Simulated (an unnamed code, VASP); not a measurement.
# Two plane-wave programs on YMgC4N4

INCAR

```
SYSTEM = YMgC4N4
  PREC = Accurate
  ENCUT = 600
  EDIFF = 1E-6
  ISMEAR = 0
  SIGMA = 0.1
  LREAL = .False.
  LASPH = .True.
  NELM = 120
  ALGO = Normal
  ISIF = 2
  LWAVE = .False.
  LCHARG = .False.
  GGA = PE
  NBANDS = 40
  GGA_COMPAT = .False.
```

KPOINTS

```
regular mesh
0
Gamma
  4 4 4
  0 0 0
```

The input POSCAR:

```
YMgC4N4
1.0
    6.1891948900      0.0000000000      0.0000000000
    0.0000000000      6.1891948900      0.0000000000
    0.0000000000      0.0000000000      6.1891948900
Y Mg C N
1 1 4 4
Direct
    0.5000000000      0.5000000000      0.5000000000
    0.0000000000      0.0000000000      0.0000000000
    0.1847014900      0.1847014900      0.1847014900
    0.1847014900      0.8152985100      0.8152985100
    0.8152985100      0.1847014900      0.8152985100
    0.8152985100      0.8152985100      0.1847014900
    0.2938432800      0.2938432800      0.2938432800
    0.2938432800      0.7061567200      0.7061567200
    0.7061567200      0.2938432800      0.7061567200
    0.7061567200      0.7061567200      0.2938432800
```

Input for the unnamed code:

```yaml
crystal:
  lattice:
    - [6.18919489, 0.0, 0.0]
    - [0.0, 6.18919489, 0.0]
    - [0.0, 0.0, 6.18919489]
  atoms:
    - { symbol: "Y", position: [0.5, 0.5, 0.5] }
    - { symbol: Mg, position: [0.0, 0.0, 0.0] }
    - { symbol: C, position: [0.18470149, 0.18470149, 0.18470149] }
    - { symbol: C, position: [0.18470149, 0.81529851, 0.81529851] }
    - { symbol: C, position: [0.81529851, 0.18470149, 0.81529851] }
    - { symbol: C, position: [0.81529851, 0.81529851, 0.18470149] }
    - { symbol: "N", position: [0.29384328, 0.29384328, 0.29384328] }
    - { symbol: "N", position: [0.29384328, 0.70615672, 0.70615672] }
    - { symbol: "N", position: [0.70615672, 0.29384328, 0.70615672] }
    - { symbol: "N", position: [0.70615672, 0.70615672, 0.29384328] }
basis:
  ecutwfc: 420
kpoints:
  mp_grid: { grid: [4, 4, 4] }
hamiltonian:
  xc: pbe
scf:
  occupations: { method: gaussian, width: 0.1 }
  lower_state_search: "off"
output:
  forces: true
  stress: true
  eigenvalues: true
```

Alike in both runs: task single point; functional PBE; k mesh 4 × 4 × 4; occupations gaussian, width 0.1 eV; no spin polarisation.

```csv
,VASP,unnamed code
version,VASP 6.6.1,unnamed code
potentials or method,"VASP PAW PBE potentials, release 64 (Y_sv, Mg_sv, C, N), cutoff 600 eV","scalar-relativistic, plane waves, PAW"
valence electrons in the cell,57,57
```

```csv
,VASP,unnamed code,unnamed code less VASP
gap on the k mesh at the Fermi level (eV),none,none,-
rms of the force components (eV/Å),0.395,0.437,+0.0425
```

Atom by atom the forces differ by 0.187 eV/Å (rms over components). A gap of «none» marks a metal or a gap that the smearing closes. With one functional, cell and mesh, what is left measures potentials, basis and numerics.

Noted on VASP's run: the cutoff is short for stress, so the pressure is rough; the standard files for N, O and F lose accuracy on very short bonds.

Checking the settings:

There is a fault in the input of the VASP run above. ENCUT = 600 eV leaves little margin over the default cutoff (ENMAX) of the Mg_sv potential. An incomplete basis shows most in the stress, where it acts as a false pressure (Pulay stress), and so also in a relaxed cell. The usual choice for stresses is about 1.3 times the largest ENMAX.

So the calculation was run again with this line in the INCAR, and nothing else changed:

```
ENCUT = 650
```

|  | first run | second run |
| --- | --- | --- |
| pressure (GPa) | 6.60 | 6.54 |
| largest force on an atom (eV/Å) | 0.796 | 0.798 |

Here the values hardly move, which could only be known by checking.

Both runs used VASP 6.6.1, the later one in a build with local bug fixes that don't change this comparison.

Command lines:

- VASP: `mpirun -np 1 vasp_std > vasp.out`
- unnamed code: `dft run input.yaml --threads 1 --pin off --max-ram 2560MiB --backend cpu --events-out ev --progress --plain --runs-dir out`
